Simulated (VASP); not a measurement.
# BiTe in VASP: relaxation of the atoms with PBE

Aim: the relaxation of the atoms of BiTe with PBE.

All numbers are computed with VASP 6.6.1; they aren't measurements. Logs are shortened: lines on timing, memory, paths and dates and some standing lists are left out, and cuts for length are marked.

### Step 1. The cell of the first run

The cell holds a slab with vacuum, 6 atoms: a = 4.598 Å, b = 4.598 Å, c = 23.502 Å, α = 90.00°, β = 90.00°, γ = 90.00°.

### Step 2. Relaxation of the atoms, PBE

Input file INCAR:

```
SYSTEM = BiTe
PREC = Accurate
ENCUT = 520
EDIFF = 1E-6
ISMEAR = 0
SIGMA = 0.1
LREAL = .False.
LASPH = .True.
NELM = 80
ALGO = Fast
ISIF = 2
LWAVE = .False.
LCHARG = .False.
LDIPOL = .True.
IDIPOL = 3
DIPOL = 0.5 0.5 0.500
GGA = PE
IBRION = 2
NSW = 90
EDIFFG = -0.03
```

Input file KPOINTS:

```
regular mesh
0
Gamma
  6 6 1
  0 0 0
```

Input file POSCAR:

```
BiTe
1.0
    4.5978828774      0.0000000000      0.0000000000
    0.0000000000      4.5978828774      0.0000000000
    0.0000000000      0.0000000000     23.5023883234
Bi Te
3 3
Selective dynamics
Direct
    0.5000000000      0.5000000000      0.3616653713  F F F
    0.0000000000      0.0000000000      0.5000000000  T T T
    0.5000000000      0.5000000000      0.6383346287  T T T
    0.0000000000      0.0000000000      0.3616653713  F F F
    0.5000000000      0.5000000000      0.5000000000  T T T
    0.0000000000      0.0000000000      0.6383346287  T T T
```

Potentials or basis: VASP PAW PBE potentials, release 64 (Bi_d, Te).

Started as:

```console
$ cat potpaw_PBE.64/Bi_d/POTCAR potpaw_PBE.64/Te/POTCAR > POTCAR
$ mpirun -np 1 vasp_std > vasp.out
```

OUTCAR:

```text
SYSTEM = BiTe
   PREC = Accurate
   ENCUT = 520
   EDIFF = 1E-6
   ISMEAR = 0
   LREAL = .False.
   LASPH = .True.
   NELM = 80
   ISIF = 2
   GGA = PE
   IBRION = 2
   NSW = 90
   EDIFFG = -0.03

 ion  position               nearest neighbor table
   1  0.500  0.500  0.362-   4 3.25   4 3.25   4 3.25   4 3.25   5 3.25
   2  0.000  0.000  0.500-   5 3.25   5 3.25   5 3.25   5 3.25   6 3.25   4 3.25
   3  0.500  0.500  0.638-   6 3.25   6 3.25   6 3.25   6 3.25   5 3.25
   4  0.000  0.000  0.362-   1 3.25   1 3.25   1 3.25   1 3.25   2 3.25
   5  0.500  0.500  0.500-   2 3.25   2 3.25   2 3.25   2 3.25   3 3.25   1 3.25
   6  0.000  0.000  0.638-   3 3.25   3 3.25   3 3.25   3 3.25   2 3.25

  LATTYP: Found a simple tetragonal cell.
 ALAT       =     4.5978828774
 C/A-ratio  =     5.1115674214

  Lattice vectors:

 A1 = (   4.5978828774,   0.0000000000,   0.0000000000)
 A2 = (   0.0000000000,   4.5978828774,   0.0000000000)
 A3 = (   0.0000000000,   0.0000000000,  23.5023883234)

Analysis of symmetry for initial positions (statically):
=====================================================================
 Subroutine PRICEL returns:
 Original cell was already a primitive cell.

 Routine SETGRP: Setting up the symmetry group for a
 simple tetragonal supercell.

 Subroutine GETGRP returns: Found 16 space group operations
 (whereof 16 operations were pure point group operations)
 out of a pool of 16 trial point group operations.

The static configuration has the point symmetry D_4h.

Analysis of symmetry for dynamics (positions and initial velocities):
=====================================================================
 Subroutine PRICEL returns:
 Original cell was already a primitive cell.

 Routine SETGRP: Setting up the symmetry group for a
 simple tetragonal supercell.

 Subroutine GETGRP returns: Found 16 space group operations
 (whereof 16 operations were pure point group operations)
 out of a pool of 16 trial point group operations.

The dynamic configuration has the point symmetry D_4h.

Analysis of constrained symmetry for selective dynamics:
=====================================================================
 Subroutine PRICEL returns:
 Original cell was already a primitive cell.

 Routine SETGRP: Setting up the symmetry group for a
 simple tetragonal supercell.

 Subroutine GETGRP returns: Found  8 space group operations
 (whereof  8 operations were pure point group operations)
 out of a pool of 16 trial point group operations.

The constrained configuration has the point symmetry C_4v.

 Subroutine INISYM returns: Found  8 space group operations
 (whereof  8 operations are pure point group operations),
 and found     1 'primitive' translations

----------------------------------------------------------------------------------------

                                     Primitive cell

  volume of cell :     496.8529

  direct lattice vectors                    reciprocal lattice vectors
     4.597882877  0.000000000  0.000000000     0.217491403  0.000000000  0.000000000
     0.000000000  4.597882877  0.000000000     0.000000000  0.217491403  0.000000000
     0.000000000  0.000000000 23.502388323     0.000000000  0.000000000  0.042548867

  length of vectors
     4.597882877  4.597882877 23.502388323     0.217491403  0.217491403  0.042548867

  position of ions in fractional coordinates (direct lattice)
     0.500000000  0.500000000  0.361665371
     0.000000000  0.000000000  0.500000000
     0.500000000  0.500000000  0.638334629
     0.000000000  0.000000000  0.361665371
     0.500000000  0.500000000  0.500000000
[... 59 lines left out ...]
   ISTART =      0    job   : 0-new  1-cont  2-samecut
   ICHARG =      2    charge: 1-file 2-atom 10-const
   ISPIN  =      1    spin polarized calculation?
   LNONCOLLINEAR =      F non collinear calculations
   LSORBIT =      F    spin-orbit coupling
   LASPH  =      T    aspherical Exc in radial PAW
   ENCUT  =  520.0 eV  38.22 Ry    6.18 a.u.   8.55  8.55 43.70*2*pi/ulx,y,z
   NELM   =     80;   NELMIN=  2; NELMDL= -5     # of ELM steps
   EDIFF  = 0.1E-05   stopping-criterion for ELM
   LREAL  =      F    real-space projection
   EDIFFG = -.3E-01   stopping-criterion for IOM
   NSW    =     90    number of steps for IOM
   IBRION =      2    ionic relax: 0-MD 1-quasi-New 2-CG
   NFREE  =      1    steps in history (QN), initial steepest desc. (CG)
   ISIF   =      2    stress and relaxation
   ISYM   =      2    0-nonsym 1-usesym 2-fastsym
   POTIM  = 0.5000    time-step for ionic-motion
   TEBEG  =    0.0;   TEEND  =   0.0 temperature during run
   PSTRESS=    0.0 pullay stress
   NELECT =      63.0000    total number of electrons
   NUPDOWN=      -1.0000    fix difference up-down
   EMIN   =  10.00;   EMAX   =-10.00  energy-range for DOS
   EFERMI =   0.00;   METHOD = LEGACY
   ISMEAR =     0;   SIGMA  =   0.10  broadening in eV -4-tet -1-fermi 0-gaus
   EFERMI_NEDOS =   21; number of points for ismear=-14 and -15
   IALGO  =     68    algorithm
   IMIX   =      4    mixing-type and parameters
     AMIX     =   0.40;   BMIX     =  1.00
     AMIX_MAG =   1.60;   BMIX_MAG =  1.00
  volume/ion in A,a.u.               =      82.81       558.82
  Fermi-wavevector in a.u.,A,eV,Ry     =   0.822456  1.554216  9.203430  0.676433
  Thomas-Fermi vector in A             =   1.933794
   LORBIT       =      0    0 simple, 1 ext, 2 COOP (PROOUT), +10 PAW based schemes
   GGA     = PE    functional components
   LHFCALC =     F    Hartree Fock is set to
   AEXX    =    0.0000 exact exchange contribution
   IVDW    =     0    specifies the selected vdW correction
   LEPSILON=     F    determine dielectric tensor
   LRPA    =     F    only Hartree local field effects (RPA)
 conjugate gradient relaxation of ions
 non-spin polarized calculation
 RMM-DIIS sequential band-by-band and
 Gauss-broadening in eV      SIGMA  =   0.10
  energy-cutoff  :      520.00
  volume of cell :      496.85
 maximum number of plane-waves:     13423
 NGX is ok and might be reduce to    36
   NGX = 17   NGY = 17   NGZ = 87

--------------------------------------- Ionic step        1  -------------------------------------------

 number of electron      62.9999995 magnetization

 Free energy of the ion-electron system (eV)
  ---------------------------------------------------
  ext. energy  EPLUGINS =         0.00000000
  ---------------------------------------------------
  free energy    TOTEN  =       -20.99169745 eV

  energy without entropy =      -20.95994368  energy(sigma->0) =      -20.97582056

------------------------ aborting loop because EDIFF is reached ----------------------------------------

  FORCE on cell =-STRESS in cart. coord.  units (eV):
  Direction    XX          YY          ZZ          XY          YZ          ZX
  --------------------------------------------------------------------------------------
  -------------------------------------------------------------------------------------
  Total       -1.3737400     -1.3737400     -3.1306116      0.0000000     -0.0000000      0.0000000
  in kB       -4.4298326     -4.4298326    -10.0951313      0.0000000     -0.0000000      0.0000000
  external PRESSURE =      -6.3182655 kB  Pullay stress =       0.0000000 kB
[... 101 lines left out ...]
  FREE ENERGIE OF THE ION-ELECTRON SYSTEM (eV)
  ---------------------------------------------------
  free  energy   TOTEN  =       -21.0116732482 eV

  energy  without entropy=      -20.9776186605  energy(sigma->0) =      -20.99464595

[... ionic steps 4 to 7 ...]

--------------------------------------- Ionic step        8  -------------------------------------------

 number of electron      63.0000001 magnetization

------------------------ aborting loop because EDIFF is reached ----------------------------------------
[... 37 lines left out ...]
 number of electron      63.0000007 magnetization

------------------------ aborting loop because EDIFF is reached ----------------------------------------

 vacuum level on the upper side and lower side of the slab       (xc-potential included)        -0.041         0.017

  FORCE on cell =-STRESS in cart. coord.  units (eV):
  Direction    XX          YY          ZZ          XY          YZ          ZX
  --------------------------------------------------------------------------------------
  -------------------------------------------------------------------------------------
  Total       -1.1520066     -1.1520066     -0.2137768      0.0000000      0.0000000      0.0000000
  in kB       -3.7148196     -3.7148196     -0.6893558      0.0000000      0.0000000      0.0000000
  external PRESSURE =      -2.7063317 kB  Pullay stress =       0.0000000 kB
[... 21 lines left out ...]
  FREE ENERGIE OF THE ION-ELECTRON SYSTEM (eV)
  ---------------------------------------------------
  free  energy   TOTEN  =       -21.0361272156 eV

  energy  without entropy=      -20.9944441588  energy(sigma->0) =      -21.01528569

 dipolmoment           0.000000      0.000000     -0.000251 electrons x Angstroem

--------------------------------------- Ionic step       10  -------------------------------------------

 number of electron      63.0000010 magnetization

 dipolmoment           0.000000      0.000000      0.000382 electrons x Angstroem

 Free energy of the ion-electron system (eV)
  ---------------------------------------------------
  ext. energy  EPLUGINS =         0.00000000
  ---------------------------------------------------
  free energy    TOTEN  =       -21.03690776 eV

  energy without entropy =      -20.99485686  energy(sigma->0) =      -21.01588231

 E-fermi :   0.1858     XC(G=0):  -4.3873

 val. band max:        0.1384308921   @ k =   0.5000   0.0000   0.0000
 cond. band min:       0.1973485624   @ k =   0.3333   0.0000   0.0000
 fundamental gap:      0.0589176702
 Fermi energy:         0.1857897496

 k-point     1 :       0.0000    0.0000    0.0000
  band No.  band energies     occupation
      1     -23.0113      2.00000
      2     -22.9807      2.00000
      3     -22.9807      2.00000
      4     -22.9315      2.00000
      5     -22.9309      2.00000
      6     -22.8652      2.00000
[... 389 lines left out ...]
     36       3.7697      0.00000
     37       3.7697      0.00000

------------------------ aborting loop because EDIFF is reached ----------------------------------------

 vacuum level on the upper side and lower side of the slab       (xc-potential included)        -0.006        -0.113

  FORCE on cell =-STRESS in cart. coord.  units (eV):
  Direction    XX          YY          ZZ          XY          YZ          ZX
  --------------------------------------------------------------------------------------
  -------------------------------------------------------------------------------------
  Total       -1.1380141     -1.1380141     -0.0639927      0.0000000      0.0000000     -0.0000000
  in kB       -3.6696989     -3.6696989     -0.2063542      0.0000000      0.0000000     -0.0000000
  external PRESSURE =      -2.5152507 kB  Pullay stress =       0.0000000 kB
[... 21 lines left out ...]
  FREE ENERGIE OF THE ION-ELECTRON SYSTEM (eV)
  ---------------------------------------------------
  free  energy   TOTEN  =       -21.0369077644 eV

  energy  without entropy=      -20.9948568606  energy(sigma->0) =      -21.01588231

 reached required accuracy - stopping structural energy minimisation

 vacuum level on the upper side and lower side of the slab         4.376         4.290
```

It took 35 min on 1 thread of Oxide Virtual Turin-like, shared host; peak memory 0.62 GiB.

What came out:

* Free energy: -21.0369 eV
* Energy gained by relaxing: 7.5 meV/atom
* Ionic steps: 10

The path:
| step | energy change (eV) | largest force on free atoms (eV/Å) | pressure (GPa) |
| --- | --- | --- | --- |
| 1 | 0.0000 | 0.3037 | -0.63 |
| 2 | -0.0057 | 0.2831 | -0.61 |
| 3 | -0.0200 | 0.2062 | -0.54 |
| 4 | -0.0341 | 0.1448 | -0.38 |
| 5 | -0.0342 | 0.1626 | -0.35 |
| 6 | -0.0381 | 0.1086 | -0.34 |
| 7 | -0.0421 | 0.1051 | -0.29 |
| 8 | -0.0422 | 0.1122 | -0.28 |
| 9 | -0.0444 | 0.0592 | -0.27 |
| 10 | -0.0452 | 0.0185 | -0.25 |

Final structure:
```cif
data_structure
_symmetry_space_group_name_H-M 'P 1'
_symmetry_Int_Tables_number 1
_cell_length_a 4.5979
_cell_length_b 4.5979
_cell_length_c 23.5024
_cell_angle_alpha 90.000
_cell_angle_beta 90.000
_cell_angle_gamma 90.000
_cell_volume 496.85
loop_
_atom_site_label
_atom_site_type_symbol
_atom_site_fract_x
_atom_site_fract_y
_atom_site_fract_z
_atom_site_occupancy
Bi1 Bi 0.50000 0.50000 0.36167 1
Bi2 Bi 0.00000 0.00000 0.49571 1
Bi3 Bi 0.50000 0.50000 0.63212 1
Te1 Te 0.00000 0.00000 0.36167 1
Te2 Te 0.50000 0.50000 0.49650 1
Te3 Te 0.00000 0.00000 0.62973 1
```

Levels at points of the mesh, in eV from the Fermi level:
```csv
k point,band 29,band 30,band 31,band 32,band 33,band 34
"(0.00, 0.00, 0.00)",-2.54,-1.76,0.45,0.98,2.28,2.28
"(0.50, 0.00, 0.00)",-1.54,-1.45,-0.57,-0.51,-0.39,-0.20
"(0.50, 0.50, 0.00)",-3.15,-1.34,-0.11,2.09,2.22,3.02
```

Caveat: the highest band isn't always empty, so the run may have too few bands; spin-orbit coupling is left out, which moves the levels of the heavy elements.

A second look at the settings:

There is a warning in the output of the VASP run above:

```
Your highest band is occupied at some k-points! Unless you are
performing a calculation for an insulator or semiconductor, without
unoccupied bands, you have included TOO FEW BANDS!! Please increase
the parameter NBANDS in file INCAR to ensure that the highest band
is unoccupied at all k-points. It is always recommended to include
a few unoccupied bands to accelerate the convergence of
molecular-dynamics runs (even for insulators or semiconductors),
since the presence of unoccupied bands improves wavefunction
prediction and helps to suppress 'band-crossings'.
```

With 37 bands the highest one wasn't always empty. A run without an empty band can't tell whether further states should be occupied, and if they should, its results are off.

So the calculation was run again with this line in the INCAR, all else as before:

```
NBANDS = 52
```

The warning no longer appears.

|  | first run | second run |
| --- | --- | --- |
| energy per atom, σ → 0 (eV) | -3.5026 | -3.5026 |
| pressure (GPa) | -0.25 | -0.25 |

Here the values hardly move, which could only be known by checking.

Both runs used VASP 6.6.1, the later one in a build with local bug fixes. The second took 25 min on one core of an Intel Xeon 6975P-C, on a shared host.
